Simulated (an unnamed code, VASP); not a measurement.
# InS: VASP beside the unnamed code, part 2 of 2

Aim: how closely do two programs agree when they are given the same cell, functional and k mesh? The cell is taken from a series of runs on this material, whose earlier steps may have relaxed, scaled, displaced or heated it; both programs get it as it stands.

VASP 6.6.1 and the unnamed code.

So far: The structure; VASP: zone-centre phonons, PBEsol.

## (2) VASP: zone-centre phonons, PBEsol (continued)

Level of this step: PBEsol; plane waves and PAW (In_d, S) (VASP).

Numbers of over 12 decimals in the logs are rounded to 6 here.

Parts of OUTCAR (step 2):

```text
ion  position               nearest neighbor table
   1  0.333  0.667  0.368-   3 2.54   3 2.54   3 2.54   2 2.78
   2  0.333  0.667  0.285-   4 2.54   4 2.54   4 2.54   1 2.78
   3  0.667  0.333  0.402-   1 2.54   1 2.54   1 2.54
   4  0.667  0.333  0.251-   2 2.54   2 2.54   2 2.54

  LATTYP: Found a hexagonal cell.
 ALAT       =     3.9210851944
 C/A-ratio  =     8.5945594980

 Subroutine GETGRP returns: Found 12 space group operations
 (whereof  6 operations were pure point group operations)

The static configuration has the point symmetry C_3v.
 The point group associated with its full space group is D_3h.

 Found     12 irreducible k-points:

   k-points           NKPTS =     12   k-points in BZ     NKDIM =     12   number of bands    NBANDS=     25

   dimension x,y,z NGX =    30 NGY =   30 NGZ =  250
   dimension x,y,z NGXF=    60 NGYF=   60 NGZF=  500

   ENCUT  =  500.0 eV  36.75 Ry    6.06 a.u.   7.15  7.15 61.44*2*pi/ulx,y,z

   NELECT =      38.0000    total number of electrons

 k-points in reciprocal lattice and weights: Automatic mesh
   0.00000000  0.00000000  0.00000000       0.012
   0.11111111  0.00000000  0.00000000       0.074
   0.22222222 -0.00000000  0.00000000       0.074
   0.33333333 -0.00000000  0.00000000       0.074
   0.44444444 -0.00000000  0.00000000       0.074
   0.11111111  0.11111111  0.00000000       0.074
   0.22222222  0.11111111  0.00000000       0.148
   0.33333333  0.11111111  0.00000000       0.148
   0.44444444  0.11111111  0.00000000       0.074
   0.22222222  0.22222222  0.00000000       0.074
   0.33333333  0.22222222  0.00000000       0.148
   0.33333333  0.33333333  0.00000000       0.025

 dipolmoment           0.000000      0.000000     -0.000002 electrons x Angstroem

 average (electrostatic) potential at core
       1-104.0683       2-104.0682       3 -94.5554       4 -94.5554

  Total       -1.2729567     -1.2729567     -0.0224971      0.0000000      0.0000000      0.0000000
  in kB       -4.5451802     -4.5451802     -0.0803274      0.0000000      0.0000000      0.0000000
  external PRESSURE =      -3.0568960 kB  Pullay stress =       0.0000000 kB

  energy-cutoff  :      500.00
  volume of cell :      448.72
      direct lattice vectors                 reciprocal lattice vectors
     3.921085194  0.000000000  0.000000000     0.255031439  0.147242470  0.000000000
    -1.960542597  3.395759389  0.000000000     0.000000000  0.294484940  0.000000000
     0.000000000  0.000000000 33.700000000     0.000000000  0.000000000  0.029673591

 POSITION                                       TOTAL-FORCE (eV/Angst)
 -----------------------------------------------------------------------------------
     -0.00000      2.26384     12.39087        -0.000000     -0.000000     -0.010927
     -0.00000      2.26384      9.60913        -0.000000     -0.000000      0.010927
      1.96054      1.13192     13.53334         0.000000      0.000000      0.008995
      1.96054      1.13192      8.46666         0.000000      0.000000     -0.008995
 -----------------------------------------------------------------------------------
    total drift:                               -0.000000      0.000000     -0.000307

 Eigenvectors and eigenvalues of the dynamical matrix
 ----------------------------------------------------

   1 f  =    9.477556 THz    59.549239 2PiTHz  316.137232 cm-1    39.196004 meV
             X         Y         Z           dx          dy          dz
     -0.000000  2.263840 12.390871     0.000000    0.000000   -0.110596
     -0.000000  2.263840  9.609129     0.000000    0.000000   -0.110596
      1.960543  1.131920 13.533336    -0.000000   -0.000000    0.698404
      1.960543  1.131920  8.466664    -0.000000   -0.000000    0.698404

   2 f  =    8.313087 THz    52.232665 2PiTHz  277.294728 cm-1    34.380149 meV
             X         Y         Z           dx          dy          dz
     -0.000000  2.263840 12.390871     0.000000    0.000000   -0.415788
     -0.000000  2.263840  9.609129     0.000000    0.000000    0.415788
      1.960543  1.131920 13.533336    -0.000000   -0.000000    0.571944
      1.960543  1.131920  8.466664    -0.000000   -0.000000   -0.571944

   3 f  =    7.319325 THz    45.988676 2PiTHz  244.146408 cm-1    30.270283 meV
             X         Y         Z           dx          dy          dz
     -0.000000  2.263840 12.390871    -0.000000    0.330712    0.000000
     -0.000000  2.263840  9.609129    -0.000000    0.330712   -0.000000
      1.960543  1.131920 13.533336     0.000000   -0.625004   -0.000000
      1.960543  1.131920  8.466664     0.000000   -0.625004   -0.000000

   4 f  =    7.319325 THz    45.988676 2PiTHz  244.146408 cm-1    30.270283 meV
             X         Y         Z           dx          dy          dz
     -0.000000  2.263840 12.390871     0.330712    0.000000    0.000000
     -0.000000  2.263840  9.609129     0.330712    0.000000   -0.000000
      1.960543  1.131920 13.533336    -0.625004   -0.000000   -0.000000
      1.960543  1.131920  8.466664    -0.625004   -0.000000    0.000000

   5 f  =    7.250448 THz    45.555911 2PiTHz  241.848928 cm-1    29.985432 meV
             X         Y         Z           dx          dy          dz
     -0.000000  2.263840 12.390871     0.000004   -0.307723    0.000000
     -0.000000  2.263840  9.609129    -0.000004    0.307723   -0.000000
      1.960543  1.131920 13.533336    -0.000009    0.636637   -0.000000
      1.960543  1.131920  8.466664     0.000009   -0.636637   -0.000000

   6 f  =    7.250448 THz    45.555911 2PiTHz  241.848928 cm-1    29.985432 meV
             X         Y         Z           dx          dy          dz
     -0.000000  2.263840 12.390871    -0.307723   -0.000004    0.000000
     -0.000000  2.263840  9.609129     0.307723    0.000004   -0.000000
      1.960543  1.131920 13.533336     0.636637    0.000009   -0.000000
      1.960543  1.131920  8.466664    -0.636637   -0.000009    0.000000

   7 f  =    3.998094 THz    25.120768 2PiTHz  133.362072 cm-1    16.534782 meV
             X         Y         Z           dx          dy          dz
     -0.000000  2.263840 12.390871     0.000000   -0.000000   -0.571944
     -0.000000  2.263840  9.609129    -0.000000    0.000000    0.571944
      1.960543  1.131920 13.533336     0.000000    0.000000   -0.415788
      1.960543  1.131920  8.466664     0.000000   -0.000000    0.415788

   8 f  =    1.274609 THz     8.008603 2PiTHz   42.516373 cm-1     5.271356 meV
             X         Y         Z           dx          dy          dz
     -0.000000  2.263840 12.390871     0.000030   -0.636637    0.000000
     -0.000000  2.263840  9.609129    -0.000030    0.636637   -0.000000
      1.960543  1.131920 13.533336     0.000014   -0.307723    0.000000
      1.960543  1.131920  8.466664    -0.000014    0.307723   -0.000000

   9 f  =    1.274609 THz     8.008603 2PiTHz   42.516373 cm-1     5.271356 meV
             X         Y         Z           dx          dy          dz
     -0.000000  2.263840 12.390871    -0.636637   -0.000030   -0.000000
     -0.000000  2.263840  9.609129     0.636637    0.000030    0.000000
      1.960543  1.131920 13.533336    -0.307723   -0.000014   -0.000000
      1.960543  1.131920  8.466664     0.307723    0.000014    0.000000

  10 f/i=    0.003860 THz     0.024254 2PiTHz    0.128760 cm-1     0.015964 meV
             X         Y         Z           dx          dy          dz
     -0.000000  2.263840 12.390871    -0.624795   -0.016150    0.000000
     -0.000000  2.263840  9.609129    -0.624795   -0.016150   -0.000000
      1.960543  1.131920 13.533336    -0.330602   -0.008546    0.000000
      1.960543  1.131920  8.466664    -0.330602   -0.008546   -0.000000

  11 f/i=    0.003860 THz     0.024254 2PiTHz    0.128760 cm-1     0.015964 meV
             X         Y         Z           dx          dy          dz
     -0.000000  2.263840 12.390871     0.016150   -0.624795   -0.000000
     -0.000000  2.263840  9.609129     0.016150   -0.624795    0.000000
      1.960543  1.131920 13.533336     0.008546   -0.330602   -0.000000
      1.960543  1.131920  8.466664     0.008546   -0.330602    0.000000

  12 f/i=    3.236825 THz    20.337570 2PiTHz  107.968854 cm-1    13.386426 meV
             X         Y         Z           dx          dy          dz
     -0.000000  2.263840 12.390871    -0.000000   -0.000000   -0.698404
     -0.000000  2.263840  9.609129    -0.000000   -0.000000   -0.698404
      1.960543  1.131920 13.533336     0.000000   -0.000000   -0.110596
      1.960543  1.131920  8.466664    -0.000000   -0.000000   -0.110596

 ELASTIC MODULI CONTR FROM IONIC RELAXATION (kBar)
 Direction    XX          YY          ZZ          XY          YZ          ZX
 --------------------------------------------------------------------------------
 XX        -115.1256    -70.8870   -133.2494      0.0000     -0.0000      0.0000
 YY         -70.8870   -115.1256   -133.2494      0.0000      0.0000      0.0000
 ZZ        -133.2494   -133.2494   -329.9084      0.0000      0.0000      0.0000
 XY           0.0000      0.0000      0.0000    -22.1193      0.0000      0.0000
 YZ          -0.0000      0.0000      0.0000      0.0000    -75.1115      0.0000
 ZX           0.0000      0.0000      0.0000      0.0000      0.0000    -87.2271
 --------------------------------------------------------------------------------

 vacuum level on the upper side and lower side of the slab         2.395         2.395
```

The gap is read on the k-mesh alone, so it is an upper bound where the band edges lie off the mesh. Energies printed during the response cycles are not total energies of the cell. The PAW data sets were made with PBE, which is usual practice but a small mismatch for other functionals.

## (3) the unnamed code: zone-centre phonons, PBEsol

The unnamed code runs on its PAW soft_1 files.

The same cell, functional and mesh now go to the unnamed code, which takes its cutoff from its data sets.

File input.yaml:

```yaml
crystal:
  lattice:
    - [3.9210851944, 0.0, 0.0]
    - [-1.9605425972, 3.3957593888, 0.0]
    - [0.0, 0.0, 33.7]
  atoms:
    - { symbol: In, position: [0.3333333333, 0.6666666667, 0.367681641] }
    - { symbol: In, position: [0.3333333333, 0.6666666667, 0.2851373501] }
    - { symbol: S, position: [0.6666666667, 0.3333333333, 0.4015826845] }
    - { symbol: S, position: [0.6666666667, 0.3333333333, 0.2512363066] }
  periodic: [true, true, false]
kpoints:
  mp_grid: { grid: [9, 9, 1] }
hamiltonian:
  xc: pbesol
  pseudopotentials: { kind: paw, paw: { folder: soft_1 }, xc_functional: pbe }
scf:
  occupations: { method: fixed }
output:
  eigenvalues: true
phonons:
  method: dfpt
```

Started as:

```
$ dft run input.yaml --threads 4 --pin off --max-ram 16384MiB --backend cpu --events-out ev --progress --plain --runs-dir out
```

Log:

```text
Warning: crystal.symmetry: narrowed to the stabiliser of the run's FFT grids — unitary ops 12 → 6. A phonons.method: dfpt run fills in the rows of the dynamical matrix that it does not solve by its symmetry operations, which is exact only for operations that map its FFT grids onto themselves: filled in by any other, the frequencies could depend on the order in which like atoms are typed, or, by more than the grids' own error, on where the crystal sits among the grids' points. Excluded: 6 operations. The run can therefore solve more perturbations, solve them on more k-points, or both, and cost more. [rest of the remark cut]
Engine: dft, aarch64-unknown-linux-gnu
Pseudopotentials: kind: paw
Pseudopotential: In, paw, valence charge 13, recommended cutoff 420 eV (normal), soft_1/In.paw
Pseudopotential: S, paw, valence charge 6, recommended cutoff 420 eV (normal), soft_1/S.paw
Functional definition: PBEsol
  exchange = pbesol_x
  correlation = pbesol_c
Crystal: 4 atoms, lattice volume = 448.718 Å³
Basis set: ecut = 420 eV, 8873 PW (Γ), exchange–correlation on 54×54×480 points (8 copies of the dense FFT grid, shifted against one another)
Bands: 23, of which v1, the nominal top of the filled ones, is band 19 counted from 1 (18 counted from 0)
Symmetry: 12 space group operations
k-points: 25 of 81 (irreducible under 2 space group operations, time reversal used)
Non-local potential: In, projectors of the file, l = 0: 2, l = 1: 2, l = 2: 2, l = 3: 1
Non-local potential: S, projectors of the file, l = 0: 2, l = 1: 2, l = 2: 1
PAW form: soft (Blöchl's): semilocal exchange-correlation on the pseudo side does not see the compensation charge
PAW frozen core: In, regenerated for the run's functional, and the local potential with it (the file was generated under x = pbe(κ = 0.804, μ = 0.219515), c = pbe(β = 0.066725))
PAW frozen core: S, regenerated for the run's functional, and the local potential with it (the file was generated under x = pbe(κ = 0.804, μ = 0.219515), c = pbe(β = 0.066725))
PAW one-centre angular grid: In, 590 points (default); XC on 64 Gauss nodes
PAW one-centre angular grid: S, 110 points (default); XC on 64 Gauss nodes
Initial density: superposition of atomic densities (neutral atoms: chi_scale 0, normalization atom)
Initial wavefunctions: pseudopotential atomic-orbital guess
Functional: x = pbesol(κ = 0.804, μ = 0.123457), c = pbesol(β = 0.046)
SCF iter   1: F=—  HF=-12823.530231 eV  |F-HF|=—  |Δ(HF+E_count)|=         —  Δρ=1.75e-2  dr2=2.74e0  ethr=3.10e-3  ⟨swp⟩=7.4  Hψ=3337  notcnv=0  defer=48
preconditioner: auto → Resta (q_TF=auto, 1.808 Å⁻¹)  ε∞=1.7  [insulator: Δε(μ)=1.777 eV  Ē_g=12.981 eV  n_scr=18 (ndim 8)  ℏωp=10.8 eV  f_vac=0.733  ε∞_Penn≈1.7  vacuum switching on, ρ_ref=1.2e-2 e/Å³]
SCF iter   2: F=—  HF=-12822.893560 eV  |F-HF|=—  |Δ(HF+E_count)|=   6.37e-1  Δρ=9.03e-3  dr2=6.94e-1  ethr=3.10e-3  ⟨swp⟩=5.0  Hψ=1683  notcnv=0  defer=50
SCF iter   3: F=—  HF=-12822.792081 eV  |F-HF|=—  |Δ(HF+E_count)|=   1.01e-1  Δρ=4.55e-3  dr2=1.11e-1  ethr=1.83e-3  ⟨swp⟩=4.4  Hψ=1287  notcnv=0  defer=50
SCF iter   4: F=—  HF=-12822.779554 eV  |F-HF|=—  |Δ(HF+E_count)|=   1.25e-2  Δρ=1.87e-3  dr2=1.49e-2  ethr=2.91e-4  ⟨swp⟩=3.5  Hψ=1248  notcnv=0  defer=50
SCF iter   5: F=—  HF=-12822.778265 eV  |F-HF|=—  |Δ(HF+E_count)|=   1.29e-3  Δρ=3.30e-4  dr2=6.38e-4  ethr=3.92e-5  ⟨swp⟩=3.0  Hψ=1073  notcnv=0  defer=50
SCF iter   6: F=—  HF=-12822.778356 eV  |F-HF|=—  |Δ(HF+E_count)|=   9.05e-5  Δρ=6.44e-5  dr2=1.82e-5  ethr=1.68e-6  ⟨swp⟩=3.3  Hψ=1473  notcnv=0  defer=50
SCF iter   7: F=—  HF=-12822.778360 eV  |F-HF|=—  |Δ(HF+E_count)|=   4.34e-6  Δρ=1.41e-5  dr2=2.08e-6  ethr=4.80e-8  ⟨swp⟩=3.2  Hψ=1332  notcnv=0  defer=50
SCF iter   8: F=—  HF=-12822.778399 eV  |F-HF|=—  |Δ(HF+E_count)|=   3.87e-5  Δρ=4.84e-6  dr2=2.43e-7  ethr=5.47e-9  ⟨swp⟩=3.1  Hψ=1158  notcnv=0  defer=50
SCF iter   9: F=—  HF=-12822.778399 eV  |F-HF|=—  |Δ(HF+E_count)|=   3.57e-8  Δρ=7.65e-7  dr2=2.87e-9  ethr=6.40e-10  ⟨swp⟩=3.4  Hψ=1210  notcnv=0  defer=50
SCF iter  10: F=—  HF=-12822.778399 eV  |F-HF|=—  |Δ(HF+E_count)|=  3.17e-10  Δρ=3.76e-7  dr2=6.26e-10  ethr=7.56e-12  ⟨swp⟩=3.2  Hψ=1508  notcnv=0  defer=50
SCF iter  11: F=-12822.778399 eV  HF=-12822.778399 eV  |F-HF|=0.00e0  |Δ(HF+E_count)|=  5.09e-11  Δρ=7.95e-8  dr2=2.37e-11  ethr=1.00e-12  ⟨swp⟩=20.0  Hψ=7082  notcnv=0
SCF 1 converged in 11 iterations: F = -12822.778399 eV  dr2 = 2.37e-11
  greatest PAW one-centre occupation: 0.982 electrons in one spin orbital (limit 2), on the In atom at site 1 (counted from 0), in its partial waves of l = 2
DFPT response loops at Γ: preconditioner auto → none (the input reference at scf.mixing.eps_inf says where Resta's filter doesn't serve); β = 0.50; Broyden in place of MSR1
SCF converged after 11 iterations
Free energy (F): -12822.778399 eV
Harris-Foulkes:  -12822.778399 eV  (|F-HF|=0.00e0)
Internal energy: -12822.778399 eV  (E = F + TS)
E sigma→0 (E₀):  -12822.778399 eV
Fermi energy:    -6.279747 eV
--- Per-component energies (eV) ---
  E_band       = -595.466914
  E_kinetic    = 646.330444
  E_local      = -63914.317972  (includes V_loc(G=0)·N_el)
  E_nonlocal   = 726.704339
  E_hartree    = 31431.225427
  E_xc         = -457.463525
  E_vxc        = -341.873685  (∫ρ·V_xc dr)
  E_paw        = -9461.197447  (= ΣΔE_a)
  E_vpaw       = -574.761368  (= ΣTr[D̂ρ^β])
  E_aug_tail   = 0.000265  (compensation charges beyond the density's cutoff)
  E_ewald      = 28205.344365
  E_core_change = 0.595706  (= ΣΔE_core)
  E_smearing   = -0.000000  (= −TS)
  E_closure    = 0.000000  (closes the sum)
  Σ components = -12822.778399   (vs F -12822.778399, Δ=0.00e0)
--- Band table (eV; the first three rows and the last of 25) ---
  k-point 0: bands = [... 15 lower, -7.2353, -7.1651, -7.1651, -6.3715, -4.7394, -3.3759, -1.0275, -1.0275]
  k-point 1: bands = [... 15 lower, -7.6954, -7.3745, -7.2881, -6.2958, -4.2004, -2.8541, -1.6462, -0.8960]
  k-point 2: bands = [... 15 lower, -8.1735, -7.6961, -7.5747, -6.3083, -3.5521, -3.0394, -1.5110, -1.1338]
  k-point 24: bands = [... 15 lower, -8.7882, -8.6602, -7.9344, -6.6944, -3.1638, -2.9660, -1.9022, -0.8399]
--- Phonons (Γ-DFPT): 8 representative perturbations + reference, on 25 of 81 k-points (Σ response iterations 36) ---
  ASR residual: 8.674e-5 → 0.000e0 eV/Å²; symmetrization residual: 9.287e-5 eV/Å²
  The last average, over the group as it would stand without the narrowing to the FFT grids, took up to 3.567e-6 eV/Å² of the zone centre's force constants
  ASR residual per site (eV/Å²): 8.59e-5 8.67e-5 3.25e-5 3.97e-5
  Γ frequencies (cm⁻¹): 0.00 0.00 0.00 42.25 42.25 133.61 243.11 243.11 245.25 245.25 268.13 276.67
  non-analytic LO–TO correction: not included (Born effective charges unavailable; polar crystals: no LO–TO splitting at Γ)
```

Run time: 78 s. Hardware: 4 threads of Arm Neoverse V1, shared host; peak memory 1.4 GiB.

## (4) Comparison

Known differences besides the potentials themselves: fixed occupations in the unnamed code, narrow Gaussian smearing in VASP; the unnamed code cuts the interaction across the vacuum, VASP repeats the sheet with a dipole correction (LDIPOL); the cutoff is 420 eV in the unnamed code and 500 eV in VASP; the unnamed code makes its cores anew for this functional, VASP keeps those of its PBE data sets. Total energies have different zeros and are not compared.

Compared:

```
                              quantity  unnamed   VASP  difference
frequency 1 of the sorted lists (cm⁻¹)     0.0  -108.0      +108.0
```

That frequency is where the two lists differ most. Here are all the zone-centre modes by rising frequency (cm⁻¹; imaginary ones negative). Three are rigid translations and should lie at zero:

```
program                                                                            modes
 unnamed      0.0, 0.0, 0.0, 42.2, 42.2, 133.6, 243.1, 243.1, 245.2, 245.2, 268.1, 276.7
   VASP  -108.0, -0.1, -0.1, 42.5, 42.5, 133.4, 241.8, 241.8, 244.1, 244.1, 277.3, 316.1
```

Not compared: the zone-centre modes one by one (VASP has an acoustic mode far from zero). Where the cell holds vacuum, a pressure given here is an average over it and none of the material.

## (5) Outcome

```json
{
 "difference in frequency 1 of the sorted lists (zone-centre phonons, PBEsol)": "108 cm⁻¹"
}
```

**Reading.** The difference in frequency 1 of the sorted lists is 108 cm⁻¹ (zone-centre phonons, PBEsol). What causes the difference of the zone-centre phonons, PBEsol pair stays open here. Such differences can come from data sets, numerical settings and the points named under the comparisons, not from the functional's error against experiment.

## Rerun: the dipole correction in a response run

The input of VASP's phonon run of InS at PBEsol combines linear response (IBRION = 8) with the dipole correction (LDIPOL). VASP doesn't warn of that, but in this version the combination can spoil the modes that move atoms along the normal. The modes show it: a free slab can be moved in any direction at no cost, so three of them must be zero, yet only two lie within 10 cm⁻¹ of zero.

The rerun leaves the dipole correction out. Changes to INCAR:

```diff
-LDIPOL = .TRUE.
-IDIPOL = 3
-DIPOL = 0.5 0.5 0.326
-LVHAR = .TRUE.
```

VASP rounds the bands to 28 for these ranks. Before and after:

| run | LDIPOL |
| --- | --- |
| first run | on |
| rerun | off |
| finite displacements | on |

The modes in cm⁻¹, with imaginary ones negative and each column sorted, so that a row need not be the same vibration throughout:

| no. | first run | rerun | finite displacements | unnamed code, unchanged |
| --- | --- | --- | --- | --- |
| 1 | -108.0 | -0.2 | -0.1 | 0.0 |
| 2 | -0.1 | -0.1 | 0.0 | 0.0 |
| 3 | -0.1 | -0.1 | 0.0 | 0.0 |
| 4 | 42.5 | 42.5 | 42.0 | 42.2 |
| 5 | 42.5 | 42.5 | 42.0 | 42.2 |
| 6 | 133.4 | 133.2 | 133.3 | 133.6 |
| 7 | 241.8 | 241.8 | 242.0 | 243.1 |
| 8 | 241.8 | 241.8 | 242.0 | 243.1 |
| 9 | 244.1 | 244.1 | 244.1 | 245.2 |
| 10 | 244.1 | 244.1 | 244.1 | 245.2 |
| 11 | 277.3 | 267.8 | 268.6 | 268.1 |
| 12 | 316.1 | 277.3 | 277.3 | 276.7 |

Finite displacements (IBRION = 6) are an independent check, and do work with the dipole correction. Row by row, the rerun and that check differ by at most 0.9 cm⁻¹. Differences are taken before rounding. The first run was on 2 MPI ranks of Intel Xeon Platinum 8488C (Sapphire Rapids), shared host. The new runs used another build of VASP 6.6.1, on 8 MPI ranks of AMD EPYC (Zen 3) in a virtual machine, shared host.

Row by row, the first run and the rerun differ most at no. 1 (-108.0 against -0.2 cm⁻¹), no. 11 (277.3 against 267.8 cm⁻¹) and no. 12 (316.1 against 277.3 cm⁻¹). Row by row, the rerun and the unnamed code differ by at most 1.3 cm⁻¹. These values supersede the first ones. Other numbers and conclusions above still rest on the first settings, and may be off too.

[Lines on the potential files, build, host, timing and source positions are cut from VASP's logs without a mark.]

[Logs are printed without paths, hosts, clocks, repeated set-up lines and the standing remarks that a program may print on its own settings, such as how far it seeks lower states.]

[Hosts, paths, dates, database ids (printed as entryN), source tags and the programs' standing remarks are cut or masked in the printed files.]

[VASP runs that did not converge can be left out without a line of their own.]
